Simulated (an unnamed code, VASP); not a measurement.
# Cross-check of CO2 between VASP and the unnamed code, part 2 of 2

One calculation is typed for both programs; each brings its own data sets. How far apart do they land? The cell is taken from a series of runs on this material, whose earlier steps may have relaxed, scaled, displaced or heated it; both programs get it as it stands.

VASP 6.6.1 and the unnamed code.

So far: The starting structure; VASP: G0W0 gap, PBE0 form with 35 % exact exchange with an exact-exchange share of 0.35.

## 3. The unnamed code: G0W0 gap, PBE0 form with 35 % exact exchange with an exact-exchange share of 0.35

Level of this step: the unnamed code beside VASP: G0W0 on Kohn-Sham DFT, plane waves, PBE0 form with 35 % exact exchange (unnamed code).

The unnamed code runs on its PAW soft_1 files.

The same cell, functional and mesh now go to the unnamed code, which takes its cutoff from its data sets.

input.yaml reads:

```yaml
crystal:
  lattice:
    - [5.49707328, 0.0, 0.0]
    - [0.0, 5.49707328, 0.0]
    - [0.0, 0.0, 5.49707328]
  atoms:
    - { symbol: C, position: [0.0, 0.0, 0.0] }
    - { symbol: C, position: [0.5, 0.0, 0.5] }
    - { symbol: C, position: [0.5, 0.5, 0.0] }
    - { symbol: C, position: [0.0, 0.5, 0.5] }
    - { symbol: O, position: [0.12253698, 0.12253698, 0.12253698] }
    - { symbol: O, position: [0.37746302, 0.87746302, 0.62253698] }
    - { symbol: O, position: [0.62253698, 0.37746302, 0.87746302] }
    - { symbol: O, position: [0.87746302, 0.62253698, 0.37746302] }
    - { symbol: O, position: [0.87746302, 0.87746302, 0.87746302] }
    - { symbol: O, position: [0.62253698, 0.12253698, 0.37746302] }
    - { symbol: O, position: [0.37746302, 0.62253698, 0.12253698] }
    - { symbol: O, position: [0.12253698, 0.37746302, 0.62253698] }
kpoints:
  mp_grid: { grid: [2, 2, 2] }
hamiltonian:
  xc: { exchange: pbe, correlation: pbe, exx: { coeff: 0.35 } }
  pseudopotentials: { kind: paw, paw: { folder: soft_1 } }
scf:
  occupations: { method: fixed }
gw:
  n_empty_bands: 692
  ecut_chi: 150.0
  qp_bands: [v4, c4]
  qp_kpoints: band_edges
  screening: { model: contour_deformation }
```

The run is started by

```bash
> dft run input.yaml --threads 2 --pin off --max-ram 73728MiB --backend cuda --events-out ev --progress --plain --runs-dir out --devices 1 --max-vram 13GiB
```

Numbers of over 12 decimals in the logs are rounded to 6 here.

The log of the run:

```text
GPUs: using 1 of 1 available (devices: 1).
Engine: dft, x86_64-unknown-linux-gnu
Pseudopotentials: kind: paw
Pseudopotential: C, paw, valence charge 4, recommended cutoff 420 eV (normal), soft_1/C.paw
Pseudopotential: O, paw, valence charge 6, recommended cutoff 420 eV (normal), soft_1/O.paw
Functional definition: unnamed
  parameter a_1 = 0.35
  exchange = (1 - a_1)*pbe_x + a_1*exact_x
  correlation = pbe_c
davidson cushion auto → on  (no smearing: the cushion is to keep the highest requested band from converging to the state above it; pin scf.eigensolver.cushion to override)
device memory: the entry about to start is reckoned to put 1.7 GiB on a device that reports 37.7 GiB free (of which the cap on the GPU budget leaves the run 13.0 GiB)
GPU FFT provider: cuFFT
GPU libraries: cuBLAS 13.8.2, cuFFT 12.4.0, cuSOLVER 12.3.4
Crystal: 12 atoms, lattice volume = 166.110 Å³
Basis set: ecut = 420 eV, 3239 PW (Γ)
Bands: 44, of which v1, the nominal top of the filled ones, is band 32 counted from 1 (31 counted from 0)
Symmetry: 24 space group operations
Space group: Pa-3 (ITA 205), of the structure as read, at distance tolerance 5.5e-5 Å
k-points: 4 of 8
Non-local potential: C, projectors of the file, l = 0: 2, l = 1: 2, l = 2: 1
Non-local potential: O, projectors of the file, l = 0: 2, l = 1: 2, l = 2: 1
PAW form: soft (Blöchl's): semilocal exchange-correlation on the pseudo side does not see the compensation charge
PAW frozen core: C, regenerated for the run's functional, and the local potential with it (the file was generated under x = pbe(κ = 0.804, μ = 0.219515), c = pbe(β = 0.066725))
PAW frozen core: O, regenerated for the run's functional, and the local potential with it (the file was generated under x = pbe(κ = 0.804, μ = 0.219515), c = pbe(β = 0.066725))
PAW one-centre angular grid: C, 110 points (default); XC on 64 Gauss nodes
PAW one-centre angular grid: O, 110 points (default); XC on 64 Gauss nodes
Initial density: superposition of atomic densities (chi_scale 0.1, normalization cell, long waves kept (reshape's long-wave potential 0.02 eV rms))
Initial wavefunctions: pseudopotential atomic-orbital guess
GPU buffer pool allocated for 64000 grid points (all kernels)
GPU transforms: local potential and band sums: pruned to the plane-wave sphere, on 40×40×40
Functional: x = pbe(κ = 0.804, μ = 0.219515), c = pbe(β = 0.066725), warm-up for x = 0.65 pbe(κ = 0.804, μ = 0.219515) + 0.35 exact, c = pbe(β = 0.066725)
SCF iter   1: F=—  HF=-5542.945517 eV  |F-HF|=—  |Δ(HF+E_count)|=         —  Δρ=9.97e-2  dr2=1.20e1  ethr=1.00e-1  ⟨swp⟩=4.0  Hψ=596  notcnv=0
preconditioner: auto → none  [insulator: Δε(μ)=7.888 eV  Ē_g=16.630 eV  n_scr=32 (ndim 8)  ℏωp=23.0 eV  f_vac=0.064]
SCF iter   2: F=—  HF=-5539.971294 eV  |F-HF|=—  |Δ(HF+E_count)|=    2.97e0  Δρ=4.99e-2  dr2=2.04e0  ethr=1.87e-2  ⟨swp⟩=3.2  Hψ=492  notcnv=0
SCF iter   3: F=—  HF=-5539.567286 eV  |F-HF|=—  |Δ(HF+E_count)|=   4.04e-1  Δρ=1.99e-2  dr2=3.90e-1  ethr=3.19e-3  ⟨swp⟩=3.0  Hψ=430  notcnv=0
SCF iter   4: F=—  HF=-5539.540772 eV  |F-HF|=—  |Δ(HF+E_count)|=   2.65e-2  Δρ=8.83e-3  dr2=7.23e-2  ethr=6.09e-4  ⟨swp⟩=2.0  Hψ=388  notcnv=0
iter 5 solved again at ethr=6.36e-6 eV; its pass at ethr=1.13e-4 eV (dr2=4.07e-3 eV) is discarded
SCF iter   5: F=-5539.533675 eV  HF=-5539.535642 eV  |F-HF|=1.97e-3  |Δ(HF+E_count)|=   5.13e-3  Δρ=1.81e-3  dr2=3.95e-3  ethr=6.36e-6  ⟨swp⟩=3.5  Hψ=819  notcnv=0
SCF 1 stopped early in 5 iterations: F = -5539.533675 eV  dr2 = 3.95e-3
  greatest PAW one-centre occupation: 0.882 electrons in one spin orbital (limit 2), on the O atom at site 11 (counted from 0), in its partial waves of l = 0
device memory: the entry about to start is reckoned to put 2.4 GiB on a device that reports 37.5 GiB free (of which the cap on the GPU budget leaves the run 13.0 GiB)
GPU FFT provider: cuFFT
GPU libraries: cuBLAS 13.8.2, cuFFT 12.4.0, cuSOLVER 12.3.4
Initial density: handed on by an earlier stage of this run
Initial wavefunctions: those handed on with the density
GPU buffer pool allocated for 64000 grid points (all kernels)
GPU transforms: local potential and band sums: pruned to the plane-wave sphere, on 40×40×40
Functional: x = 0.65 pbe(κ = 0.804, μ = 0.219515) + 0.35 exact, c = pbe(β = 0.066725)
Exchange kernel: α = 0.3500, full range, Wigner–Seitz truncation, v(0) = 4142.5324 eV·Å³, q-mesh 2×2×2, nearest image of the exchange supercell L = 10.99 Å, pair-density grid 30×30×30, without the augmentation charges, whose exchange is taken in its separable form by FFT convolution over the k-point mesh (sized by the pseudopotential files, 40×40×40 at the most), smooth part of the exact exchange by density-matrix convolution in up to 845.6 MiB of GPU memory as planned if the GPU has room (build and FFT work areas not counted)
Frozen-core exchange: fock
[...]
SCF iter   6: F=-5537.408469 eV  HF=-5537.408469 eV  |F-HF|=6.28e-7  |Δ(HF+E_count)|=   4.31e-5  Δρ=3.40e-5  dr2=2.25e-5  ethr=6.58e-8  ⟨swp⟩=3.0  Hψ=548  notcnv=0
SCF 2 stopped early in 6 iterations: F = -5537.408469 eV  dr2 = 2.25e-5
  greatest PAW one-centre occupation: 0.886 electrons in one spin orbital (limit 2), on the O atom at site 8 (counted from 0), in its partial waves of l = 0
hybrid outer 1: dexx = +9.961e-2 eV, tail = 3.34e-4 eV
[...]
SCF 3 converged in 4 iterations: F = -5537.409848 eV  dr2 = 6.57e-8
  greatest PAW one-centre occupation: 0.886 electrons in one spin orbital (limit 2), on the O atom at site 9 (counted from 0), in its partial waves of l = 0
hybrid outer 2: dexx = +1.009e-5 eV, tail = 4.07e-7 eV, Δε = 1.83e-3 eV (about 7.36e-5 eV left of the loop's levels)
device memory: the entry about to start is reckoned to put 4.0 GiB on a device that reports 48.5 GiB free (of which the cap on the GPU budget leaves the run 13.0 GiB)
NSCF: frozen V_eff on 4 k-points
Exchange-term sweep: 0 of 4 (spin, k) points
Exchange-term sweep: 1 of 4 (spin, k) points
Exchange-term sweep: 2 of 4 (spin, k) points
Exchange-term sweep: 3 of 4 (spin, k) points
Exchange-term sweep: 4 of 4 (spin, k) points
G₀W₀ screening: q 1/4
[... further progress lines ...]
hybrid SCF converged: 2 outer / 10 inner (+5 warm-up), last move |dexx| = 1.01e-5 eV, tail = 4.07e-7 eV
Stability not checked: this state was not tested for a lower state beside it, because the functional holds exact exchange (a hybrid, or Hartree-Fock), whose exchange loop this test does not read (fock_operator; see scf.lower_state_search)
Free energy (F): -5537.409851 eV
Frozen-core exchange: fock
Harris-Foulkes:  -5537.409851 eV  (|F-HF|=1.55e-8)
Internal energy: -5537.409851 eV  (E = F + TS)
E sigma→0 (E₀):  -5537.409851 eV
Fermi energy:    -3.972836 eV
--- Per-component energies (eV) ---
  E_band       = -775.987284
  E_kinetic    = 1687.212529
  E_local      = -4585.956502  (includes V_loc(G=0)·N_el)
  E_nonlocal   = 504.838647
  E_hartree    = 1572.884641
  E_xc         = -507.223048
  E_vxc        = -639.709087  (∫ρ·V_xc dr)
  E_exx        = -300.848072  (= α·E_x^exact, valence–valence)
  E_paw        = -1638.269710  (= ΣΔE_a)
  E_vpaw       = -286.454625  (= ΣTr[D̂ρ^β])
  E_aug_tail   = 0.006079  (compensation charges beyond the density's cutoff)
  E_ewald      = -2269.675893
  E_core_change = -0.378521  (= ΣΔE_core)
  E_smearing   = -0.000000  (= −TS)
  E_closure    = -0.000000  (closes the sum)
  Σ components = -5537.409851   (vs F -5537.409851, Δ=0.00e0)
--- Band table (eV) ---
  k-point 0: bands = [... 28 lower, -4.2222, -4.2222, -3.9728, -3.9728, 6.4673, 7.9335, 7.9335, 7.9335, ... 4 higher]
  k-point 1: bands = [... 28 lower, -4.3519, -4.3519, -4.0649, -4.0649, 7.8425, 7.8425, 8.0691, 8.0691, ... 4 higher]
  k-point 2: bands = [... 28 lower, -4.3183, -4.3183, -4.3183, -4.3183, 7.8281, 7.8281, 7.8281, 7.8281, ... 4 higher]
  k-point 3: bands = [... 28 lower, -4.3688, -4.3688, -4.3688, -4.3688, 7.8464, 7.8464, 7.8464, 7.8464, ... 4 higher]
  guard bands above this table: 4 of the run's 44 bands. The solve was not asked for them (output.publish_guard_bands: true or output.eigenvalues: true publishes all)
--- G₀W₀: contour deformation, 5 samples at zero and on the imaginary axis and 0 off it, 8 q-points, 692 empty bands' worth ---
  eigenvalues of the whole cell's RPA ε∞ on this k-mesh (on a slab, of 1 + 4πα/V) = 1.7343, 1.7343, 1.7343; static W/v taken at q = 0 is 0.576590
  bands read: the sum over 724 bands ends inside a degenerate multiplet in 1 slot, whose members it reads at an even weight; the widest, k=0: bands 724 to 726 (counted from 1) at 1/3 each
  gw.qp_kpoints: band_edges: 4 of 4 stored k-points solved, in 1 pass; an edge of the gap read off the rows below is read off those points alone
    ik  band        ε_KS         Σx   Σc(E_QP)       V_xc       Z   E_QP_lin       E_QP  E_QP is
     0    29     -4.2222   -25.9060     2.5268   -22.6992  0.8602    -4.9040    -4.9022  root
     0    30     -4.2222   -25.9060     2.5268   -22.6992  0.8602    -4.9040    -4.9022  root
     0    31     -3.9728   -26.2308     2.5139   -23.0704  0.8599    -4.6209    -4.6193  root
     0    32     -3.9728   -26.2308     2.5139   -23.0704  0.8599    -4.6209    -4.6193  root
     0    33      6.4673    -5.8848    -2.8486    -9.3317  0.9096     7.0667     7.0657  root
     0    34      7.9335   -10.2710    -2.8946   -14.8071  0.8819     9.5830     9.5750  root
     0    35      7.9335   -10.2710    -2.8946   -14.8071  0.8819     9.5830     9.5750  root
     0    36      7.9335   -10.2710    -2.8946   -14.8071  0.8819     9.5830     9.5750  root
     1    29     -4.3519   -25.7720     2.5395   -22.5375  0.8602    -5.0488    -5.0469  root
     1    30     -4.3519   -25.7720     2.5395   -22.5375  0.8602    -5.0488    -5.0469  root
     1    31     -4.0649   -26.1364     2.5213   -22.9586  0.8599    -4.7231    -4.7214  root
     1    32     -4.0649   -26.1364     2.5213   -22.9586  0.8599    -4.7231    -4.7214  root
     1    33      7.8425    -9.5402    -2.9383   -14.0061  0.8855     9.3770     9.3701  root
     1    34      7.8425    -9.5402    -2.9383   -14.0061  0.8855     9.3770     9.3701  root
     1    35      8.0691    -7.5375    -3.0428   -11.6726  0.8957     9.1650     9.1615  root
     1    36      8.0691    -7.5375    -3.0428   -11.6726  0.8957     9.1650     9.1615  root
     2    29     -4.3183   -25.8134     2.5392   -22.5848  0.8601    -5.0096    -5.0077  root
     2    30     -4.3183   -25.8134     2.5392   -22.5848  0.8601    -5.0096    -5.0077  root
     2    31     -4.3183   -25.8134     2.5392   -22.5848  0.8601    -5.0096    -5.0077  root
     2    32     -4.3183   -25.8134     2.5392   -22.5848  0.8601    -5.0096    -5.0077  root
     2    33      7.8281    -9.3315    -2.9323   -13.7429  0.8868     9.3136     9.3071  root
     2    34      7.8281    -9.3315    -2.9323   -13.7429  0.8868     9.3136     9.3071  root
     2    35      7.8281    -9.3315    -2.9323   -13.7429  0.8868     9.3136     9.3071  root
     2    36      7.8281    -9.3315    -2.9323   -13.7429  0.8868     9.3136     9.3071  root
     3    29     -4.3688   -25.6660     2.5308   -22.4338  0.8606    -5.0722    -5.0703  root
     3    30     -4.3688   -25.6660     2.5308   -22.4338  0.8606    -5.0722    -5.0703  root
     3    31     -4.3688   -25.6660     2.5308   -22.4338  0.8606    -5.0722    -5.0703  root
     3    32     -4.3688   -25.6660     2.5308   -22.4338  0.8606    -5.0722    -5.0703  root
     3    33      7.8464   -10.1567    -2.8845   -14.6680  0.8826     9.4810     9.4732  root
     3    34      7.8464   -10.1567    -2.8845   -14.6680  0.8826     9.4810     9.4732  root
     3    35      7.8464   -10.1567    -2.8845   -14.6680  0.8826     9.4810     9.4732  root
     3    36      7.8464   -10.1567    -2.8845   -14.6680  0.8826     9.4810     9.4732  root
```

Elapsed: 32 s, on 1 × NVIDIA H100 80GB HBM3 (shared by up to 6 runs) with 2 threads of AMD EPYC 7R13 (Zen 3), shared host; peak memory 1.6 GiB.

## 4. Differences

Known differences besides the potentials themselves: exact exchange at q = 0 is treated differently, which shows on coarse meshes; VASP keeps PBE cores, the unnamed code makes them for the functional; fixed occupations in the unnamed code, narrow Gaussian smearing in VASP; the cutoff is 420 eV in the unnamed code and 440 eV in VASP; the unnamed code integrates over frequency by contour deformation, VASP on a grid of NOMEGA points; the unnamed code's G0W0 levels solve the quasiparticle equation, VASP's are linearised. Total energies have different zeros and are not compared.

Both answers:

```csv
quantity,unnamed code,VASP,difference
G0W0 gap on the mesh (eV),11.69,11.69,0.00
Kohn-Sham gap under it (eV),10.44,10.46,-0.02
```

## 5. Outcome

| Quantity | Value |
| --- | --- |
| difference in G0W0 gap on the mesh (G0W0 gap, PBE0 form with 35 % exact exchange with an exact-exchange share of 0.35) | -0.0040 eV |

In words: The difference in G0W0 gap on the mesh is -0.0040 eV (G0W0 gap, PBE0 form with 35 % exact exchange with an exact-exchange share of 0.35). How closely two codes agree says nothing of how well the functional describes the real material.

[Lines on the potential files, build, host, timing and source positions are cut from VASP's logs without a mark.]

[Logs are printed without paths, hosts, clocks, repeated set-up lines and the standing remarks that a program may print on its own settings, such as how far it seeks lower states.]

[Hosts, paths, dates, database ids (printed as entryN), source tags and the programs' standing remarks are cut or masked in the printed files.]
